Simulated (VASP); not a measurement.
# Cu2IBr at 5 levels of theory: results, times and hardware

The system is a crystal of composition Cu2IBr. A run at the G₀W₀@PBE level (4 atoms, 3×3×3 k mesh) needed 21 min in VASP, with 1 MPI rank on an Intel Xeon Platinum 8488C (Sapphire Rapids).

Cell: 4 atoms, space group R-3m, edges of 6.780 Å, angles of 33.8°, 21.44 Å³ per atom. Single points, run with VASP 6.6.1.

| Method | Basis | k mesh | Gap (eV) | Pressure (GPa) | Largest force (eV/Å) | Wall time | Hardware | Notes |
| --- | --- | --- | --- | --- | --- | --- | --- | --- |
| PBE | PAW (Br, Cu, I), 600 eV | 12×12×12 | none | 0.8 | 0.026 | 39 min | 1 MPI rank, AMD EPYC (Zen 5) | spin-polarised; also forces, stress and populations |
| r²SCAN | PAW (Br, Cu, I), 520 eV | 12×12×12 | 0.13 | −0.2 | 0.042 | 1.7 h | 1 MPI rank, Intel Xeon (Emerald Rapids) | spin-polarised; also forces, stress and populations |
| G₀W₀@PBE | PAW (Br_GW, Cu_GW, I_GW), 500 eV | 3×3×3 | 1.22 | – | – | 21 min | 1 MPI rank, Intel Xeon Platinum 8488C (Sapphire Rapids) | 397 bands; screening to 120 eV; PRECFOCK = Fast; no spin polarisation |

No ratio to PBE is drawn for r²SCAN or G₀W₀@PBE, since the runs differ in hardware and settings. The 1.22 eV of G₀W₀@PBE is a quasiparticle gap; its starting point has 0.33 eV. The time of r²SCAN includes a first step with PBE, which took 24 min. Of the 21 min for G₀W₀@PBE, the GW step itself took 17 min. A busy host probably lengthened the run of G₀W₀@PBE.

The starting cell is the same as above. Relaxations of cell and atoms, run with VASP 6.6.1. Settings: no spin polarisation.

| Method | Basis | k mesh | Relaxed volume (Å³/atom) | Gap (eV) | Wall time | Hardware |
| --- | --- | --- | --- | --- | --- | --- |
| PBEsol-D4 | PAW (Br, Cu, I), 600 eV | 8×8×8 | 19.59 | none | 41 min | 1 MPI rank, Intel Xeon Platinum 8488C (Sapphire Rapids) |
| r²SCAN-D3(BJ) | PAW (Br, Cu, I), 660 eV | 5×5×5 | 20.81 | 0.54 | 32 min | 1 MPI rank, Intel Xeon Platinum 8559C (Emerald Rapids) |

No cost ratio is given, since the runs differ in hardware and settings. The time of r²SCAN-D3(BJ) includes a first relaxation with PBE, which took 4.2 min.

Each step of the G₀W₀@PBE run was launched with `mpirun -np 1 vasp_std > vasp.out`.

Each time is the wall time of a single run on a shared host, where other jobs can slow it. Gaps are read on the k mesh, which can miss the band edges. The results hold for the settings shown, and need not be converged.

A closer look at the VASP input:

There is a warning in the output of one of the VASP runs behind these results (Cu2IBr, GW on PBE, 3×3×3 mesh):

```
Automatic setting of frequency mesh for GW failed. Frequency mesh
properly not suitable for determining QP energies. Consider
increasing number of kpoints.
```

The frequency grid, with NOMEGA = 48 and OMEGAMAX left to VASP, is too coarse for a Kohn–Sham gap of 0.33 eV. The warning speaks of k-points, but it appears when OMEGAMAX/NOMEGA is more than about half the Kohn–Sham gap, and a denser frequency grid ends it on the same k mesh.

The run was repeated with these lines in the INCAR, and nothing else changed:

```
NOMEGA = 208
OMEGAMAX = 30
```

The warning no longer appears. A third run, with NOMEGA = 320, tests whether that is enough.

|  | first run | second run | third run |
| --- | --- | --- | --- |
| quasiparticle gap (eV) | 1.22 | 1.17 | 1.16 |

The coarse grid made the gap 0.05 eV wider than the second run's. Refining further moves it by only 0.01 eV, so about 1.16 eV is the value to keep from these settings. The k mesh, the bands and the response cutoff are unchanged, so this says nothing about their convergence.

All runs used VASP 6.6.1, the later ones in a build with local bug fixes that don't change this comparison. The second took 23 min on one core of an Intel Xeon Platinum 8259CL, on a shared host.
